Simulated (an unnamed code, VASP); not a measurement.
**One calculation of SnP4, two programs**

The input INCAR:

```
PREC     = Accurate       # precision mode
ENCUT    = 600            # plane-wave cutoff, eV
EDIFF    = 1E-7           # SCF threshold, eV
ISMEAR   = 0              # smearing method
SIGMA    = 0.1            # smearing width, eV
LREAL    = False          # projectors in reciprocal space
LASPH    = True           # aspherical terms in the spheres
NELM     = 80             # most SCF steps
ALGO     = Normal         # electronic algorithm
ISIF     = 3              # what is computed and relaxed
LWAVE    = False          # write WAVECAR
LCHARG   = False          # write CHGCAR
GGA      = PE             # functional
IBRION   = 2              # ionic algorithm
NSW      = 90             # ionic steps
EDIFFG   = -0.04          # ionic threshold
```

KPOINTS

```
Automatic mesh
0
Gamma
  4 4 4
```

File POSCAR:

```
SnP4
1.0
   -2.9536838600      2.9536838600      2.9536838600
    2.9536838600     -2.9536838600      2.9536838600
    2.9536838600      2.9536838600     -2.9536838600
Sn P
1 4
Direct
    0.0000000000      0.0000000000      0.0000000000
    0.5000000000      0.5000000000      0.5000000000
    0.5000000000      0.0000000000      0.0000000000
    0.0000000000      0.0000000000      0.5000000000
    0.0000000000      0.5000000000      0.0000000000
```

Input for the unnamed code:

```yaml
crystal:
  lattice:
    - [-2.95368386, 2.95368386, 2.95368386]
    - [2.95368386, -2.95368386, 2.95368386]
    - [2.95368386, 2.95368386, -2.95368386]
  atoms:
    - { symbol: Sn, position: [0.0, 0.0, 0.0] }
    - { symbol: P, position: [0.5, 0.5, 0.5] }
    - { symbol: P, position: [0.5, 0.0, 0.0] }
    - { symbol: P, position: [0.0, 0.0, 0.5] }
    - { symbol: P, position: [0.0, 0.5, 0.0] }
basis:
  ecutwfc: 420
kpoints:
  mp_grid: { grid: [4, 4, 4] }
hamiltonian:
  xc: pbe
scf:
  occupations: { method: gaussian, width: 0.1 }
  lower_state_search: "off"
output:
  forces: true
  stress: true
  eigenvalues: true
relax:
  adjacent_minimum: "off"
  f_tol: 0.04
  max_steps: 70
  cell: { stress_tol: 0.4 }
```

Change from the starting cell: species swapped into the Hg4Pt type (Im-3m, No. 229).

Alike in both runs: task relaxation of cell and atoms; functional PBE; k mesh 4 × 4 × 4; occupations gaussian, width 0.1 eV; no spin polarisation.

```csv
,VASP,unnamed code
version,VASP 6.6.1,unnamed code
potentials or method,"VASP PAW PBE potentials, release 64 (Sn_d, P)","scalar-relativistic, plane waves, PAW"
plane-wave cutoff (eV),600,420
valence electrons in the cell,34,34
```

VASP gave:

| Property | Result |
| --- | --- |
| gap on the k mesh at the Fermi level, each at its own relaxed structure (eV) | none |
| relaxed volume (Å³/atom) | 22.24 |
| relaxed length of the cell vector where the two differ most in proportion (Å) | 5.247 |

Task: What did the unnamed code give for the same quantities?

Result: gap on the k mesh at the Fermi level, each at its own relaxed structure (eV): none; relaxed volume (Å³/atom): 22.29; relaxed length of the cell vector where the two differ most in proportion (Å): 5.251.

A gap of «none» marks a metal or a gap that the smearing closes.

The k mesh is coarse, so the values compare programs but aren't converged. Noted on VASP's run: too few bands were computed for a metal, which may touch its energy and stress.

How long it took:

|  | unnamed code | VASP |
| --- | --- | --- |
| wall time | 16 s | not given |
| run on | 1 thread | 1 core |
| processor | Intel Xeon at 2.5 GHz (Skylake/Cascade Lake) | AMD EPYC 9R45 (Zen 5) |
| launch command | `dft run input.yaml --threads 1 --pin off --max-ram 2560MiB --backend cpu --events-out ev --progress --plain --runs-dir out` | `mpirun -np 1 vasp_std > vasp.out` |

Each run was timed once on a host shared with other jobs, which can slow it. The unnamed code's time covers its whole relaxation, of 4 steps. The unnamed code was a development build. These times show the scale of the cost.

Refining the calculation:

There is a warning in the output of the VASP run above:

```
Your highest band is occupied at some k-points! Unless you are
performing a calculation for an insulator or semiconductor, without
unoccupied bands, you have included TOO FEW BANDS!! Please increase
the parameter NBANDS in file INCAR to ensure that the highest band
is unoccupied at all k-points. It is always recommended to include
a few unoccupied bands to accelerate the convergence of
molecular-dynamics runs (even for insulators or semiconductors),
since the presence of unoccupied bands improves wavefunction
prediction and helps to suppress 'band-crossings'.
```

With 21 bands the highest one wasn't always empty. A run without an empty band can't tell whether further states should be occupied, and if they should, its results are off.

So the calculation was run again with this line in the INCAR, all else as before:

```
NBANDS = 30
```

The warning no longer appears.

|  | first run | second run |
| --- | --- | --- |
| relaxed volume per atom (Å³) | 22.24 | 22.24 |
| relaxed length of the first cell vector (Å) | 5.247 | 5.247 |

Here the values hardly move, which could only be known by checking.

Both runs used VASP 6.6.1, the later one in a build with local bug fixes.
